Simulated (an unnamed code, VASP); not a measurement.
**OsRu2 (Ru-Os-Ru stack, (111) layers) in two plane-wave programs**

One calculation is typed for both programs; each brings its own data sets. How far apart do they land? Of the first pair: The structure shown is the start of the unnamed-code relaxation below; VASP solves that cell, so the two are compared at the walk's first step.

Method: plane waves, with VASP 6.6.1 beside it; PBE, in the unnamed code.

### 1. Starting point

The cell holds 3 atoms: 2 Ru and 1 Os. Cell: a = 2.709 Å, b = 2.709 Å, c = 32.649 Å, α = 90.0°, β = 90.0°, γ = 120.0°. It derives from OsRu2. Vacuum lies along c. The height across the vacuum is the one that the program set for its solve, not the one typed.

### 2. The unnamed code: relaxation, PBE

The unnamed code runs on its PAW soft_1 files.

The two programs are compared at the cell with which this relaxation starts, whose forces are those of its first step.

input.yaml

```yaml
crystal:
  lattice:
    - [2.70946, 0.0, 0.0]
    - [-1.35473, 2.34646, 0.0]
    - [0.0, 0.0, 15.42453]
  atoms:
    - { symbol: Ru, position: [0.0, 0.0, 0.3565748] }
    - { symbol: Os, position: [0.33333333, 0.66666667, 0.5] }
    - { symbol: Ru, position: [0.66666667, 0.33333333, 0.6434252] }
  periodic: [true, true, false]
kpoints:
  mp_grid: { grid: [9, 9, 1] }
hamiltonian:
  xc: pbe
  pseudopotentials: { kind: paw, paw: { folder: soft_1 } }
scf:
  occupations: { method: gaussian, width: 0.1 }
output:
  forces: true
  stress: true
  eigenvalues: true
relax:
  adjacent_minimum: "off"
  f_tol: 0.05
  max_steps: 80
  cell: { stress_2d_tol: 0.02 }
```

On the command line:

```
$ dft run input.yaml --threads 4 --pin off --max-ram 12288MiB --backend cpu --events-out ev --progress --plain --runs-dir out
```

Some long numbers in the logs are rounded to 6 decimals here.

The program printed:

```text
Warning: crystal.periodic: the lattice vector that does not repeat stood 0.000° off the slab's normal, 15.425 Å along it as the deck builds it. The run solves the slab on a vector along the normal, 32.649 Å long, with every atom where it was (on the deck's vector they left 11.00 Å outside them, and the widest stretch free of ions among them is 2.21 Å). A fractional position that the run reports is one of the run's ce [...]
The last accepted step is kept in <dir> (removed where the run ends without a failure and the disk answers)
crystal.periodic: the lattice vector that does not repeat stood 0.000° off the slab's normal, 15.425 Å along it as the deck builds it. The run solves the slab on a vector along the normal, 32.649 Å long, with every atom where it was (on the deck's vector they left 11.00 Å outside them, and the widest stretch free of ions among them is 2.21 Å). A fractional position that the run reports is one of the run's cell, which [...]
Engine: dft, aarch64-unknown-linux-gnu
Pseudopotentials: kind: paw
Pseudopotential: Ru, paw, valence charge 16, recommended cutoff 420 eV (normal), soft_1/Ru.paw
Pseudopotential: Os, paw, valence charge 16, recommended cutoff 420 eV (normal), soft_1/Os.paw
Functional definition: PBE
  parameter kappa = 0.804
  parameter beta = 0.066725
  exchange = pbe_x(kappa = kappa, mu = beta*pi^2/3)
  correlation = pbe_c(beta = beta)
Crystal: 3 atoms, lattice volume = 207.571 Å³
Basis set: ecut = 420 eV, 4099 PW (Γ), exchange–correlation on 40×40×450 points (8 copies of the dense FFT grid, shifted against one another)
Bands: 29, of which v1, the nominal top of the filled ones, is band 24 counted from 1 (23 counted from 0)
Symmetry: 12 space group operations
Space group: P-3m1 (ITA 164), of the structure as read, at distance tolerance 5.9e-5 Å
k-points: 12 of 81
Non-local potential: Ru, projectors of the file, l = 0: 3, l = 1: 2, l = 2: 2, l = 3: 1
Non-local potential: Os, projectors of the file, l = 0: 3, l = 1: 2, l = 2: 2, l = 3: 1
PAW form: soft (Blöchl's): semilocal exchange-correlation on the pseudo side does not see the compensation charge
PAW one-centre angular grid: Ru, 590 points (default); XC on 64 Gauss nodes
PAW one-centre angular grid: Os, 590 points (default); XC on 64 Gauss nodes
Initial density: superposition of atomic densities (neutral atoms: chi_scale 0, normalization atom)
Initial wavefunctions: pseudopotential atomic-orbital guess
Functional: x = pbe(κ = 0.804, μ = 0.219515), c = pbe(β = 0.066725)
SCF iter   1: F=—  HF=-23143.251445 eV  |F-HF|=—  |Δ(HF+E_count)|=         —  Δρ=5.89e-2  dr2=2.08e1  ethr=3.10e-3  ⟨swp⟩=13.8  Hψ=2744  notcnv=0
preconditioner: auto → LDOS  [insulator: Δε(μ)=0.100 eV  Ē_g=5.075 eV  σ=0.100 eV  W_gap=0.51  n_scr=22 (ndim 8)  ℏωp=12.6 eV  f_vac=0.732  D(μ)=3.45/eV (n_scr^D=18)  ε∞_Penn≈7.2  β→1.0]
[...]
Crystal: 3 atoms, lattice volume = 203.843 Å³
iter 1 solved again at ethr=1.57e-7 eV; its pass at ethr=3.10e-3 eV (dr2=7.55e-5 eV) is discarded
SCF iter   1: F=—  HF=-23141.278562 eV  |F-HF|=—  |Δ(HF+E_count)|=         —  Δρ=2.01e-4  dr2=8.05e-5  ethr=1.57e-7  ⟨swp⟩=5.6  Hψ=2674  notcnv=0
preconditioner: auto → LDOS  [metal: Δε(μ)=0.071 eV  Ē_g=4.957 eV  σ=0.100 eV  W_gap=0.37  n_scr=22 (ndim 8)  ℏωp=12.7 eV  f_vac=0.742  D(μ)=4.90/eV (n_scr^D=20)  β→1.0]
SCF iter   2: F=—  HF=-23141.278551 eV  |F-HF|=—  |Δ(HF+E_count)|=   1.11e-5  Δρ=7.82e-5  dr2=1.73e-5  ethr=1.57e-7  ⟨swp⟩=3.2  Hψ=688  notcnv=0
SCF iter   3: F=—  HF=-23141.278551 eV  |F-HF|=—  |Δ(HF+E_count)|=   2.69e-7  Δρ=3.74e-5  dr2=4.13e-6  ethr=3.61e-8  ⟨swp⟩=3.3  Hψ=763  notcnv=0
SCF iter   4: F=—  HF=-23141.278551 eV  |F-HF|=—  |Δ(HF+E_count)|=   1.89e-7  Δρ=1.62e-5  dr2=1.30e-6  ethr=8.60e-9  ⟨swp⟩=3.3  Hψ=738  notcnv=0
SCF iter   5: F=—  HF=-23141.278552 eV  |F-HF|=—  |Δ(HF+E_count)|=   5.96e-8  Δρ=5.07e-6  dr2=1.80e-7  ethr=2.71e-9  ⟨swp⟩=2.2  Hψ=516  notcnv=0
SCF iter   6: F=-23141.278552 eV  HF=-23141.278552 eV  |F-HF|=9.74e-9  |Δ(HF+E_count)|=   8.38e-8  Δρ=1.28e-6  dr2=1.04e-8  ethr=1.95e-10  ⟨swp⟩=12.1  Hψ=1991  notcnv=0
SCF 5 converged in 6 iterations: F = -23141.278552 eV  dr2 = 1.04e-8
relax step   5: F+E_penalty+E_count = -23141.27855164 eV  Δ(F+E_penalty+E_count) = -1.016e-4 eV  max|allowed force component| = 6.405e-4 eV/Å  Δτ_max = 0.0030 Å  P = +0.033 N/m  Ω = 203.843 Å³  energy of the carried Pulay correction = +7.867e-4 eV  fix = [c, alpha, beta]  reactions: c +0.000 N/m  (6 SCF iters, dr2 threshold 9.35e-8 eV, accepted)
[...]
relax step   6: F+E_penalty+E_count = -23141.27854713 eV  Δ(F+E_penalty+E_count) = +4.513e-6 eV  max|allowed force component| = 3.872e-5 eV/Å  Δτ_max = 0.0000 Å  P = +0.000 N/m  Ω = 203.867 Å³  energy of the carried Pulay correction = +7.814e-4 eV  fix = [c, alpha, beta]  reactions: c +0.000 N/m  (5 SCF iters, dr2 threshold 1.27e-9 eV, accepted)
[...]
relax step   7: F+E_penalty+E_count = -23141.27773867 eV  Δ(F+E_penalty+E_count) = +8.085e-4 eV  max|allowed force component| = 4.194e-4 eV/Å  Δτ_max = 0.0000 Å  P = +0.004 N/m  Ω = 203.867 Å³  fix = [c, alpha, beta]  reactions: c +0.000 N/m  stress off target by 3.88e-3 N/m on what of the cell is left free  SCF on the basis re-selected at this cell (its energy is not comparable with the rows above)  (8 SCF iters)
basis re-selected at this cell: Δ(F+E_penalty+E_count) = +8.085e-4 eV, ΔP = +0.004 N/m vs the last step (what re-selecting the basis moved, of the pressure what is left beyond the Pulay correction that the steps carried, after the strain that the cell walked since its last selection, with what the two solves' SCF thresholds leave and, on support functions, any second-order correction that the steps lacked; it is no measure of the basis error at this ecutwfc). The dense FFT grid was sized anew with the basis: this SCF ran on 18×18×225 points, the steps before it on 20×20×225, so part of this shift can come from that change (see relax.cell in the input reference). [rest of the remark cut]
SCF converged after 8 iterations
Free energy (F): -23141.277739 eV
Harris-Foulkes:  -23141.277739 eV  (|F-HF|=3.27e-11)
Internal energy: -23141.253222 eV  (E = F + TS)
E sigma→0 (E₀):  -23141.265481 eV
Entropy (-TS):   -0.024516 eV (-8.172 meV/atom)
Fermi energy:    -4.895490 eV
--- Per-component energies (eV) ---
  E_band       = -1566.059674
  E_kinetic    = 1409.202981
  E_local      = -207188.587719  (includes V_loc(G=0)·N_el)
  E_nonlocal   = 1025.464675
  E_hartree    = 102341.928536
  E_xc         = -571.236029
  E_vxc        = -672.543306  (∫ρ·V_xc dr)
  E_paw        = -16051.305125  (= ΣΔE_a)
  E_vpaw       = -823.455405  (= ΣTr[D̂ρ^β])
  E_aug_tail   = 0.001715  (compensation charges beyond the density's cutoff)
  E_ewald      = 95893.277744
  E_smearing   = -0.024516  (= −TS)
  E_closure    = -0.000000  (closes the sum)
  Σ components = -23141.277739   (vs F -23141.277739, Δ=0.00e0)
--- Forces (eV/Å), atoms counted from 1 ---
  atom   1  Ru    -0.00000000     0.00000000    -0.00041940
  atom   2  Os     0.00000000     0.00000000     0.00000000
  atom   3  Ru     0.00000000    -0.00000000     0.00041940
  max |Σ_I F_I| component: 0.00e0 eV/Å
--- 2D stress c σ (N/m, compression-positive) ---
        0.003876       0.000000       0.000000
        0.000000       0.003876      -0.000000
        0.000000      -0.000000       0.000000
  P = ½ c Tr σ = 0.0039 N/m
--- Band table (eV; the first three rows and the last of 12) ---
  k-point 0: bands = [... 20 lower, -7.3160, -6.8879, -6.8879, -5.4882, -5.0498, -5.0498, -4.6656, -4.6656, ... 1 higher]
  k-point 1: bands = [... 20 lower, -7.0922, -6.9902, -6.5243, -6.2154, -5.4949, -5.2965, -4.9475, -4.5741, ... 1 higher]
  k-point 2: bands = [... 20 lower, -6.9454, -6.6930, -6.4674, -6.0401, -5.5212, -5.2240, -4.6061, -4.4791, ... 1 higher]
  k-point 11: bands = [... 20 lower, -7.0670, -7.0670, -5.4063, -5.4063, -4.0433, -4.0433, -3.2143, 1.7212, ... 1 higher]
--- Relaxed structure (6 steps of the walk, 5 accepted, 1 SCFs on fresh bases) ---
  F+E_penalty+E_count = -23141.27773867 eV   max|allowed force component| = 4.194e-4 eV/Å   (the final SCF, on the basis selected at the relaxed cell)
  cell:  # Å, volume = 203.8672 Å³
    - [2.685178, 0.0, 0]
    - [-1.342589, 2.325432, 0]
    - [0, 0, 32.649065200624]
  atoms:
    - { symbol: Ru, position: [3.747293003638824e-18, 0, 0.170884] }
    - { symbol: Os, position: [0.333333, 0.666667, 0.236217] }
    - { symbol: Ru, position: [0.666667, 0.333333, 0.301550] }
```

It took 14 s on 4 threads of Arm Neoverse V1, shared host; peak memory 0.53 GiB.

In the SCF lines HF is the Harris–Foulkes energy and dr2 the Hartree energy of the density residual, in eV; the loop may stop once dr2 is under the threshold and the program's other checks hold. Hψ counts applications of the Hamiltonian.

### 3. VASP: single point, PBE, start cell, pair 1

The same cell, functional, mesh and smearing now go to VASP, with its own data sets.

Lines of VASP's logs that name or quote its potential files are left out.

INCAR

```
SYSTEM = OsRu2
PREC = Accurate
ENCUT = 520
EDIFF = 1E-06
NELM = 120
ISMEAR = 0
SIGMA = 0.1
LREAL = .FALSE.
ALGO = Normal
GGA = PE
NBANDS = 24
LASPH = .TRUE.
LORBIT = 11
LWAVE = .FALSE.
LCHARG = .FALSE.
ISIF = 2
LDIPOL = .TRUE.
IDIPOL = 3
DIPOL = 0.5 0.5 0.236
LVHAR = .TRUE.
GGA_COMPAT = .FALSE.
NELMDL = -8
KPAR = 2
```

POSCAR

```
OsRu2
1.0
    2.7094590000      0.0000000000      0.0000000000
   -1.3547300000      2.3464610000      0.0000000000
    0.0000000000      0.0000000000     32.6490650000
Ru Os
2 1
Direct
    0.0000000000      0.0000000000      0.1684580860
    0.6666669837      0.3333334754      0.3039759638
    0.3333333853      0.6666665246      0.2362170249
```

KPOINTS

```
Automatic mesh
0
Gamma
9 9 1
0 0 0
```

Potentials, in the order of the species: Ru_pv and Os (PBE family, release 64).

On the command line:

```
$ mpirun -np 2 vasp_std
```

The program printed:

```text
[banner, memory and clock lines left out]
running    2 mpi-ranks, on    1 nodes
 distrk:  each k-point on    1 cores,    2 groups
 distr:  one band on    1 cores,    1 groups

 POSCAR found type information on POSCAR RuOs
 POSCAR found :  2 types and       3 ions
 LDA part: xc-table for (Slater+PW92), standard interpolation
 POSCAR, INCAR and KPOINTS ok, starting setup
 FFT: planning ... GRIDC
 FFT: planning ... GRID_SOFT
 FFT: planning ... GRID
 WAVECAR not read
 entering main loop
       N       E                     dE             d eps       ncg     rms          rms(c)
DAV:   1     0.246491294585E+03    0.24649E+03   -0.19579E+04   760   0.123E+03
DAV:   2    -0.175155850974E+02   -0.26401E+03   -0.25396E+03   704   0.338E+02
DAV:   3    -0.291971203964E+02   -0.11682E+02   -0.11141E+02   768   0.638E+01
DAV:   4    -0.294750883012E+02   -0.27797E+00   -0.27523E+00   688   0.975E+00
DAV:   5    -0.294863679959E+02   -0.11280E-01   -0.11251E-01   816   0.148E+00
DAV:   6    -0.294870884044E+02   -0.72041E-03   -0.71978E-03   808   0.281E-01
DAV:   7    -0.294870987104E+02   -0.10306E-04   -0.10306E-04   848   0.372E-02
DAV:   8    -0.294870992137E+02   -0.50334E-06   -0.50348E-06   600   0.488E-03    0.199E+01
DAV:   9    -0.278948151686E+02    0.15923E+01   -0.43337E+00   736   0.156E+01    0.766E+00
DAV:  10    -0.302252652481E+02   -0.23305E+01   -0.12510E+01   728   0.250E+01    0.118E+01
DAV:  11    -0.275044594797E+02    0.27208E+01   -0.68772E+00   744   0.168E+01    0.153E+00
DAV:  12    -0.274891433464E+02    0.15316E-01   -0.25629E-01   624   0.316E+00    0.742E-01
DAV:  13    -0.274830903300E+02    0.60530E-02   -0.18100E-02   784   0.861E-01    0.204E-01
DAV:  14    -0.274820998411E+02    0.99049E-03   -0.28678E-03   696   0.428E-01    0.172E-01
[...]
DAV:  20    -0.274823113844E+02   -0.77342E-04   -0.37572E-06   464   0.828E-03    0.329E-03
DAV:  21    -0.274823413946E+02   -0.30010E-04   -0.97877E-07   464   0.253E-03    0.235E-03
DAV:  22    -0.274823621774E+02   -0.20783E-04   -0.80714E-07   416   0.220E-03    0.563E-04
DAV:  23    -0.274823671017E+02   -0.49243E-05   -0.90311E-08   432   0.889E-04    0.260E-04
DAV:  24    -0.274823702877E+02   -0.31860E-05   -0.80417E-08   368   0.735E-04    0.317E-04
DAV:  25    -0.274823718346E+02   -0.15469E-05   -0.47954E-08   392   0.416E-04    0.133E-04
DAV:  26    -0.274823729925E+02   -0.11579E-05   -0.24059E-08   368   0.340E-04    0.114E-04
DAV:  27    -0.274823733181E+02   -0.32563E-06   -0.45231E-09   312   0.185E-04
   1 F= -.27482373E+02 E0= -.27470902E+02  d E =-.229432E-01
```

Hardware: 2 MPI ranks of Intel Xeon Platinum 8259CL at 2.50GHz (Skylake/Cascade Lake), shared host.

OUTCAR, selected parts (step 3):

```text
ion  position               nearest neighbor table
   1  0.000  0.000  0.168-   3 2.71   3 2.71   3 2.71
   2  0.667  0.333  0.304-   3 2.71   3 2.71   3 2.71
   3  0.333  0.667  0.236-   2 2.71   1 2.71   1 2.71   2 2.71   1 2.71   2 2.71

  LATTYP: Found a hexagonal cell.
 ALAT       =     2.7094590000
 C/A-ratio  =    12.0500310210

 Subroutine GETGRP returns: Found 12 space group operations
 (whereof  6 operations were pure point group operations)

The static configuration has the point symmetry C_3v.
 The point group associated with its full space group is D_3d.

 Found     12 irreducible k-points:

   k-points           NKPTS =     12   k-points in BZ     NKDIM =     12   number of bands    NBANDS=     24

   dimension x,y,z NGX =    20 NGY =   20 NGZ =  250
   dimension x,y,z NGXF=    40 NGYF=   40 NGZF=  500

   ENCUT  =  520.0 eV  38.22 Ry    6.18 a.u.   5.04  5.04 60.71*2*pi/ulx,y,z

   NELECT =      36.0000    total number of electrons

 k-points in reciprocal lattice and weights: Automatic mesh
   0.00000000  0.00000000  0.00000000       0.012
   0.11111111  0.00000000  0.00000000       0.074
   0.22222222  0.00000000  0.00000000       0.074
   0.33333333 -0.00000000  0.00000000       0.074
   0.44444444  0.00000000  0.00000000       0.074
   0.11111111  0.11111111  0.00000000       0.074
   0.22222222  0.11111111  0.00000000       0.148
   0.33333333  0.11111111  0.00000000       0.148
   0.44444444  0.11111111  0.00000000       0.074
   0.22222222  0.22222222  0.00000000       0.074
   0.33333333  0.22222222  0.00000000       0.148
   0.33333333  0.33333333  0.00000000       0.025

 dipolmoment           0.000000      0.000000      0.000001 electrons x Angstroem

 average (electrostatic) potential at core
       1 -81.2936       2 -81.2935       3 -54.4315

 E-fermi :  -1.5778

 k-point     1 :       0.0000    0.0000    0.0000
  band No.  band energies     occupation
    ...
     16      -3.4083      2.00000
     17      -3.4082      2.00000
     18      -2.1117      2.00000
     19      -1.6768      1.83856
     20      -1.6768      1.83856
     21      -1.2573      0.00001
     22      -1.2573      0.00001
     23      -0.9000      0.00000
     24      -0.0959      0.00000

 k-point     2 :       0.1111    0.0000    0.0000
  band No.  band energies     occupation
    ...
     17      -3.0601      2.00000
     18      -2.7669      2.00000
     19      -2.1619      2.00000
     20      -1.8937      1.99999
     21      -1.5976      1.21993
     22      -1.2164      0.00000
     23      -0.3854      0.00000
     24      -0.0576      0.00000

 k-point     3 :       0.2222    0.0000    0.0000
  band No.  band energies     occupation
    ...
     16      -3.2902      2.00000
     17      -2.8919      2.00000
     18      -2.7133      2.00000
     19      -2.0989      2.00000
     20      -1.8291      1.99962
     21      -1.3043      0.00011
     22      -1.1812      0.00000
     23      -0.0035      0.00000
     24       0.8437      0.00000

  Total       -3.1825841     -3.1825859     -4.6359492      0.0000007      0.0000000      0.0000000
  in kB      -24.5653974    -24.5654115    -35.7834802      0.0000052      0.0000000      0.0000000
  external PRESSURE =     -28.3047630 kB  Pullay stress =       0.0000000 kB

  energy-cutoff  :      520.00
  volume of cell :      207.57
      direct lattice vectors                 reciprocal lattice vectors
     2.709459000  0.000000000  0.000000000     0.369077369  0.213086936  0.000000000
    -1.354730000  2.346461000  0.000000000     0.000000000  0.426173714  0.000000000
     0.000000000  0.000000000 32.649065000     0.000000000  0.000000000  0.030628748

 POSITION                                       TOTAL-FORCE (eV/Angst)
 -----------------------------------------------------------------------------------
      0.00000      0.00000      5.50000         0.000000     -0.000000      1.039343
      1.35473      0.78215      9.92453         0.000000      0.000000     -1.039343
     -0.00000      1.56431      7.71227        -0.000000      0.000000      0.000000
 -----------------------------------------------------------------------------------
    total drift:                               -0.000630     -0.000301      0.000150

  FREE ENERGIE OF THE ION-ELECTRON SYSTEM (eV)
  ---------------------------------------------------
  free  energy   TOTEN  =       -27.4823733181 eV

  energy  without entropy=      -27.4594301021  energy(sigma->0) =      -27.47090171

 vacuum level on the upper side and lower side of the slab         3.321         3.321

 total charge
# of ion       s       p       d       tot
------------------------------------------
    1        0.374   6.215   5.938  12.527
    2        0.374   6.215   5.938  12.527
    3        0.662   0.709   5.941   7.312
--------------------------------------------------
tot          1.410  13.139  17.817  32.366

[... 3 further parts left out ...]
```

The run ends at a pressure of -2.83 GPa, with forces up to 1.0 eV/Å.

### 4. Comparison

Known differences besides the potentials themselves: the unnamed code cuts the interaction across the vacuum, VASP repeats the sheet with a dipole correction (LDIPOL); the data sets hold 48 valence electrons in the unnamed code (on its PAW soft_1 files) and 36 in VASP; the cutoff is 420 eV in the unnamed code and 520 eV in VASP. Total energies have different zeros and are not compared.

Forces (eV/Å; atoms numbered as in POSCAR):

```tsv
atom	unnamed code x, y, z	VASP x, y, z
Ru1	0.000, 0.000, 1.057	0.000, 0.000, 1.039
Ru2	0.000, 0.000, -1.057	0.000, 0.000, -1.039
Os3	0.000, 0.000, 0.000	0.000, 0.000, 0.000
```

The forces differ by 8.4 meV/Å r.m.s., which is 1.7 % of the r.m.s. force of 0.490 eV/Å (both taken over all components). Where the cell holds vacuum, a pressure given here is an average over it and none of the material.

### 5. The unnamed code: relaxation, PBE

This run makes the geometry at which the two programs are then compared.

The structure compared here is the end of the unnamed-code relaxation.

This is the run of step 2 again, met here at its other cell.

(Continued in part 2 of 2.)

[Lines on the potential files, build, host, timing and source positions are cut from VASP's logs without a mark.]

[Logs are printed without paths, hosts, clocks, repeated set-up lines and the standing remarks that a program may print on its own settings, such as how far it seeks lower states.]

[Hosts, paths, dates, database ids (printed as entryN), source tags and the programs' standing remarks are cut or masked in the printed files.]
